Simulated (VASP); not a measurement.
Here is a VASP 6.6.1 calculation.

The input INCAR:

```
SYSTEM = SrAlZnC6N6
PREC = Accurate
ENCUT = 1330
EDIFF = 1E-6
ISMEAR = 0
SIGMA = 0.1
LREAL = Auto
LASPH = .TRUE.
NELM = 120
ALGO = Normal
ISIF = 2
LWAVE = .FALSE.
LCHARG = .FALSE.
GGA = PE
NBANDS = 52
GGA_COMPAT = .FALSE.
```

The input KPOINTS:

```
Automatic mesh
0
G
  4 4 4
  0 0 0
```

POSCAR

```
SrAlZnC6N6
1.0
    0.0000000000      5.0525000000      5.0525000000
    5.0525000000      0.0000000000      5.0525000000
    5.0525000000      5.0525000000      0.0000000000
Sr Al Zn C N
1 1 1 6 6
Direct
    0.7500000000      0.7500000000      0.7500000000
    0.0000000000      0.0000000000      0.0000000000
    0.5000000000      0.5000000000      0.5000000000
    0.8144482900      0.1855517100      0.1855517100
    0.1855517100      0.1855517100      0.8144482900
    0.8144482900      0.1855517100      0.8144482900
    0.1855517100      0.8144482900      0.8144482900
    0.8144482900      0.8144482900      0.1855517100
    0.1855517100      0.8144482900      0.1855517100
    0.6986640300      0.3013359700      0.3013359700
    0.3013359700      0.3013359700      0.6986640300
    0.6986640300      0.3013359700      0.6986640300
    0.3013359700      0.6986640300      0.6986640300
    0.6986640300      0.6986640300      0.3013359700
    0.3013359700      0.6986640300      0.3013359700
```

Potentials or basis: VASP PAW PBE potentials, release 64 (Sr_sv, Al, Zn, C_h, N_h).

Command:

```console
$ cat potpaw_PBE.64/Sr_sv/POTCAR potpaw_PBE.64/Al/POTCAR potpaw_PBE.64/Zn/POTCAR potpaw_PBE.64/C_h/POTCAR potpaw_PBE.64/N_h/POTCAR > POTCAR
$ mpirun -np 1 vasp_std > vasp.out
```

Problem. Predict the pressure.

Solution. 10.8 GPa.

Problem. What does it give for the largest force?

Solution. 2.097 eV/Å.

Forces in eV/Å, atoms in the order of the input:
```
Sr   0.000  0.000  0.000
Al   0.000  0.000  0.000
Zn   0.000  0.000  0.000
C    2.097  0.000  0.000
C    0.000  0.000  2.097
C    0.000 -2.097  0.000
C   -2.097  0.000  0.000
C    0.000  0.000 -2.097
C    0.000  2.097  0.000
N   -0.457  0.000  0.000
N    0.000  0.000 -0.457
N    0.000  0.457  0.000
N    0.457  0.000  0.000
N    0.000  0.000  0.457
N    0.000 -0.457  0.000
```

Caveat: the cell stands under pressure; an odd number of electrons without spin polarisation forces a metal; a magnetic or distorted state may lie lower.

A second look at the settings:

A setting needs another look in the VASP run above. LREAL = Auto evaluates the projectors on a real-space grid. That approximation is meant to save time in large cells, and LREAL = .FALSE. avoids its error.

The run was repeated with this line in the INCAR, and nothing else changed:

```
LREAL = .FALSE.
```

|  | first run | second run |
| --- | --- | --- |
| energy per atom, σ → 0 (eV) | -7.1280 | -7.1258 |
| pressure (GPa) | 10.78 | 10.98 |
| largest force on an atom (eV/Å) | 2.097 | 2.096 |

With the change the energy per atom rises by 0.0022 eV. As far as this setting goes, the second run's values are the better ones. The other settings and the input cell are as before, and weren't tested.

Both runs used VASP 6.6.1, the later one in a build with local bug fixes that don't change this comparison. The second took 16 min on one core of an Intel Xeon Platinum 8375C, on a shared host.
